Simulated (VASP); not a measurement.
# Cr (P6_3/mmc) in VASP: further runs, part 2 of 2

VASP 6.6.1.

## 3. Single point, PBEsol, collinear spin, antiferromagnetic start (11.01 Å³/atom)

This run uses another cell than the first one, of 11.01 Å³/atom.

INCAR

```
PREC     = Accurate       # precision mode
ENCUT    = 520            # plane-wave cutoff, eV
EDIFF    = 1E-6           # SCF threshold, eV
ISMEAR   = -1             # smearing method
SIGMA    = 0.05           # smearing width, eV
LREAL    = F              # projectors in reciprocal space
LASPH    = T              # aspherical terms in the spheres
NELM     = 150            # most SCF steps
ALGO     = Normal         # electronic algorithm
ISIF     = 2              # what is computed and relaxed
LWAVE    = F              # write WAVECAR
LCHARG   = T              # write CHGCAR
ISPIN    = 2              # spin polarisation
MAGMOM   = 1.5 1.5 -1.5 -1.5 # initial moments
LORBIT   = 11             # projections on sites
LMAXMIX  = 4              # l up to which the mixer works
GGA      = PS             # functional
LELF     = T              # ELF
LVHAR    = T            
NBANDS   = 36             # bands
```

KPOINTS

```
regular mesh
0
Gamma
  16 16 4
```

POSCAR

```
Cr
1.0
    2.4349129097      0.0000000000      0.0000000000
   -1.2174564549      2.1086964358      0.0000000000
    0.0000000000      0.0000000000      8.5789073819
Cr
4
Direct
    1.0000000000      0.0000000000      0.0000000000
    0.0000000000      0.0000000000      0.5000000000
    0.3333333333      0.6666666667      0.2500000000
    0.6666666667      0.3333333333      0.7500000000
```

Potentials or basis: VASP PAW PBE potentials, release 64 (Cr_pv).

Started as:

```sh
$ cat potpaw_PBE.64/Cr_pv/POTCAR > POTCAR
$ mpirun -np 1 vasp_std > vasp.out
```

It took 1.9 min on 1 thread of AMD EPYC 9R45 (Zen 5), shared host; peak memory 0.27 GiB.

The run converged. Its results:

```yaml
Free_energy: -39.3070 eV
Pressure: 10.9 GPa
Band_gap_on_the_k_mesh: zero (filled and empty bands overlap)
Net_moment: 0.00 μB per cell
Valence_electrons_inside_the_program's_atomic_spheres: Cr 11.19
```

Stress tensor (GPa, compression positive):
```
11.43  0.00  0.00
 0.00 11.43  0.00
 0.00  0.00  9.71
```

Levels at points of the mesh, in eV from the Fermi level:
Spin up:
```
           k point  band 21  band 22  band 23  band 24  band 25  band 26  band 27  band 28
(0.00, 0.00, 0.00)    -0.52    -0.42    -0.42    -0.23    -0.23    -0.11    -0.11     0.03
(0.50, 0.00, 0.00)    -0.74    -0.29    -0.29     0.99     0.99     2.00     2.58     2.59
(0.00, 0.00, 0.50)    -0.43    -0.43    -0.43    -0.43    -0.22    -0.22    -0.22    -0.22
(0.50, 0.00, 0.50)     0.06     0.06     0.21     0.21     0.77     0.77     2.07     2.07
```
Spin down:
```
           k point  band 21  band 22  band 23  band 24  band 25  band 26  band 27  band 28
(0.00, 0.00, 0.00)    -0.52    -0.41    -0.41    -0.23    -0.23    -0.11    -0.11     0.03
(0.50, 0.00, 0.00)    -0.73    -0.29    -0.29     0.99     0.99     2.00     2.58     2.59
(0.00, 0.00, 0.50)    -0.43    -0.43    -0.43    -0.43    -0.22    -0.22    -0.22    -0.22
(0.50, 0.00, 0.50)     0.06     0.06     0.21     0.21     0.77     0.77     2.07     2.07
```

Caveat: the cell stands under pressure; the PAW data sets were made with another functional, which shifts forces and pressure a little.

## 4. Single point, PBEsol, collinear spin, ferromagnetic start (11.93 Å³/atom)

This run uses another cell than the first one, of 11.93 Å³/atom.

INCAR

```
  ALGO = Normal
  EDIFF = 1E-6
  ENCUT = 520
  GGA = PS
  ISIF = 2
  ISMEAR = -1
  ISPIN = 2
  LASPH = T
  LCHARG = F
  LMAXMIX = 4
  LORBIT = 11
  LREAL = F
  LWAVE = F
  MAGMOM = 1.5 1.5 1.5 1.5
  NBANDS = 36
  NELM = 150
  PREC = Accurate
  SIGMA = 0.05
```

KPOINTS

```
k-points
0
Gamma
  16 16 4
```

POSCAR

```
Cr
1.0
    2.5007531019      0.0000000000      0.0000000000
   -1.2503765509      2.1657157148      0.0000000000
    0.0000000000      0.0000000000      8.8108811550
Cr
4
Direct
    0.0000000000      1.0000000000      1.0000000000
    0.0000000000      0.0000000000      0.5000000000
    0.3333333333      0.6666666667      0.2500000000
    0.6666666667      0.3333333333      0.7500000000
```

Started as:

```sh
$ cat potpaw_PBE.64/Cr_pv/POTCAR > POTCAR
$ mpirun -np 1 vasp_std > vasp.out
```

Run time: 8.4 min. Hardware: 1 thread of Intel Xeon 8259CL, shared host; peak memory 0.33 GiB.

It converged, with:

```yaml
Free_energy: -39.3053 eV
Pressure: -9.8 GPa
Band_gap_on_the_k_mesh: zero (filled and empty bands overlap)
Net_moment: 0.00 μB per cell
Valence_electrons_inside_the_program's_atomic_spheres: Cr 11.01
```

Stress tensor (GPa, compression positive):
```
-9.97  0.00  0.00
 0.00 -9.97  0.00
 0.00  0.00 -9.50
```

Levels at points of the mesh, in eV from the Fermi level:
Spin up:
```csv
k point,band 22,band 23,band 24,band 25,band 26,band 27
"(0.00, 0.00, 0.00)",-0.35,-0.35,-0.18,-0.18,-0.08,-0.07
"(0.50, 0.00, 0.00)",-0.28,-0.23,0.90,0.90,1.75,2.31
"(0.00, 0.00, 0.50)",-0.36,-0.36,-0.36,-0.17,-0.17,-0.17
"(0.50, 0.00, 0.50)",0.08,0.13,0.13,0.66,0.66,1.86
```
Spin down:
```csv
k point,band 20,band 21,band 22,band 23,band 24,band 25,band 26,band 27,band 28,band 29
"(0.00, 0.00, 0.00)",-0.44,-0.44,-0.35,-0.35,-0.18,-0.18,-0.08,-0.07,-0.07,1.12
"(0.50, 0.00, 0.00)",-1.45,-0.72,-0.28,-0.23,0.90,0.90,1.75,2.31,2.32,2.60
"(0.00, 0.00, 0.50)",-0.98,-0.36,-0.36,-0.36,-0.36,-0.17,-0.17,-0.17,-0.17,1.30
"(0.50, 0.00, 0.50)",-1.56,0.08,0.08,0.13,0.13,0.66,0.66,1.86,1.86,2.79
```

Caveat: the cell stands under tension; the PAW data sets were made with another functional, which shifts forces and pressure a little.

## 5. Relaxation of cell and atoms, PBEsol, collinear spin, antiferromagnetic start

This run uses another cell than the first one, of 11.99 Å³/atom.

INCAR

```
SYSTEM = Cr
PREC = Accurate
ENCUT = 600
EDIFF = 1E-6
ISMEAR = -1
SIGMA = 0.05
LREAL = .FALSE.
LASPH = .TRUE.
NELM = 150
ALGO = Normal
ISIF = 3
LWAVE = .FALSE.
LCHARG = .FALSE.
ISPIN = 2
MAGMOM = 1.5 1.5 -1.5 -1.5
LORBIT = 11
LMAXMIX = 4
GGA = PS
IBRION = 2
NSW = 80
EDIFFG = -0.01
```

KPOINTS

```
Automatic mesh
0
G
  14 14 4
  0 0 0
```

POSCAR

```
Cr
1.0
    2.5692592270      0.0000000000      0.0000000000
   -1.2846296135      2.2250437595      0.0000000000
    0.0000000000      0.0000000000      8.3912006354
Cr
4
Direct
    0.0000000000      0.0000000000      0.0000000000
    0.0000000000      0.0000000000      0.5000000000
    0.3333333333      0.6666666667      0.2500000000
    0.6666666667      0.3333333333      0.7500000000
```

Started as:

```sh
$ cat potpaw_PBE.64/Cr_pv/POTCAR > POTCAR
$ mpirun -np 1 vasp_std > vasp.out
```

It took 73 min on 1 thread of Oxide Virtual Turin-like, shared host; peak memory 0.31 GiB.

It converged, with:

- Free energy: -39.3714 eV
- Relaxed volume: 11.44 Å³/atom
- Relaxed cell: a = 2.466 Å, b = 2.466 Å, c = 8.692 Å, α = 90.00°, β = 90.00°, γ = 120.00°
- Space group after relaxing (to 0.1 Å): P6_3/mmc (No. 194)
- Energy gained by relaxing: 43.7 meV/atom
- Ionic steps: 14
- Pressure after relaxing: 0.0 GPa
- Net moment: 0.00 μB per cell
- Valence electrons inside the program's atomic spheres: Cr 11.10

The path:
```
step  energy change (eV)  largest force (eV/Å)  pressure (GPa)  volume (Å³)
   1              0.0000                0.0000          -11.38        47.97
   2              0.1140                0.0000           23.62        42.29
   3             -0.0981                0.0000            0.69        45.56
   4             -0.0982                0.0000            1.06        45.51
   5             -0.1381                0.0000            1.59        45.43
   6             -0.1196                0.0000            5.22        45.08
   7             -0.1677                0.0000            2.49        45.32
   8             -0.1693                0.0000            3.11        45.26
   9             -0.1701                0.0000            2.90        45.28
  10             -0.1554                0.0000           -5.30        46.80
  11             -0.1745                0.0000            0.08        45.77
  12             -0.1745                0.0000            0.23        45.76
  13             -0.1746                0.0000           -0.05        45.79
  14             -0.1746                0.0000            0.03        45.78
```

Final structure:
```cif
data_structure
_symmetry_space_group_name_H-M 'P 1'
_symmetry_Int_Tables_number 1
_cell_length_a 2.4661
_cell_length_b 2.4661
_cell_length_c 8.6921
_cell_angle_alpha 90.000
_cell_angle_beta 90.000
_cell_angle_gamma 120.000
_cell_volume 45.78
loop_
_atom_site_label
_atom_site_type_symbol
_atom_site_fract_x
_atom_site_fract_y
_atom_site_fract_z
_atom_site_occupancy
Cr1 Cr 0.00000 0.00000 0.00000 1
Cr2 Cr 0.00000 0.00000 0.50000 1
Cr3 Cr 0.33333 0.66667 0.25000 1
Cr4 Cr 0.66667 0.33333 0.75000 1
```

Levels at points of the mesh, in eV from the Fermi level:
Spin up:
```csv
k point,band 21,band 22,band 23,band 24,band 25,band 26,band 27,band 28
"(0.00, 0.00, 0.00)",-0.47,-0.37,-0.37,-0.21,-0.21,-0.08,-0.08,-0.03
"(0.50, 0.00, 0.00)",-0.73,-0.28,-0.25,0.95,0.95,1.87,2.45,2.46
"(0.00, 0.00, 0.50)",-0.39,-0.39,-0.39,-0.39,-0.19,-0.19,-0.19,-0.19
"(0.50, 0.00, 0.50)",0.08,0.08,0.17,0.17,0.72,0.72,1.97,1.97
```
Spin down:
```
           k point  band 21  band 22  band 23  band 24  band 25  band 26  band 27  band 28
(0.00, 0.00, 0.00)    -0.47    -0.37    -0.37    -0.21    -0.21    -0.08    -0.08    -0.03
(0.50, 0.00, 0.00)    -0.73    -0.28    -0.25     0.95     0.95     1.87     2.45     2.46
(0.00, 0.00, 0.50)    -0.39    -0.39    -0.39    -0.39    -0.19    -0.19    -0.19    -0.19
(0.50, 0.00, 0.50)     0.08     0.08     0.17     0.17     0.72     0.72     1.97     1.97
```

Caveat: the highest band isn't always empty, so the run may have too few bands; the PAW data sets were made with another functional, which shifts forces and pressure a little.

A second look at the settings:

The output of one of the VASP runs behind these results (Cr, PBEsol, 14×14×4 mesh) holds a warning:

```
Your highest band is occupied at some k-points! Unless you are
performing a calculation for an insulator or semiconductor, without
unoccupied bands, you have included TOO FEW BANDS!! Please increase
the parameter NBANDS in file INCAR to ensure that the highest band
is unoccupied at all k-points. It is always recommended to include
a few unoccupied bands to accelerate the convergence of
molecular-dynamics runs (even for insulators or semiconductors),
since the presence of unoccupied bands improves wavefunction
prediction and helps to suppress 'band-crossings'.
```

With 28 bands the highest one wasn't always empty. A run without an empty band can't tell whether further states should be occupied, and if they should, its results are off.

So the calculation was run again with this line in the INCAR, all else as before:

```
NBANDS = 40
```

The warning no longer appears.

|  | first run | second run |
| --- | --- | --- |
| energy per atom, σ → 0 (eV) | -9.8368 | -9.8368 |
| relaxed volume per atom (Å³) | 11.44 | 11.45 |
| relaxed length of the first cell vector (Å) | 2.466 | 2.466 |
| relaxed length of the third cell vector (Å) | 8.692 | 8.690 |

Here the values hardly move, which could only be known by checking.

Both runs used VASP 6.6.1, the later one in a build with local bug fixes. The second took 26 min on one core of an Intel Xeon 6975P-C, on a shared host.
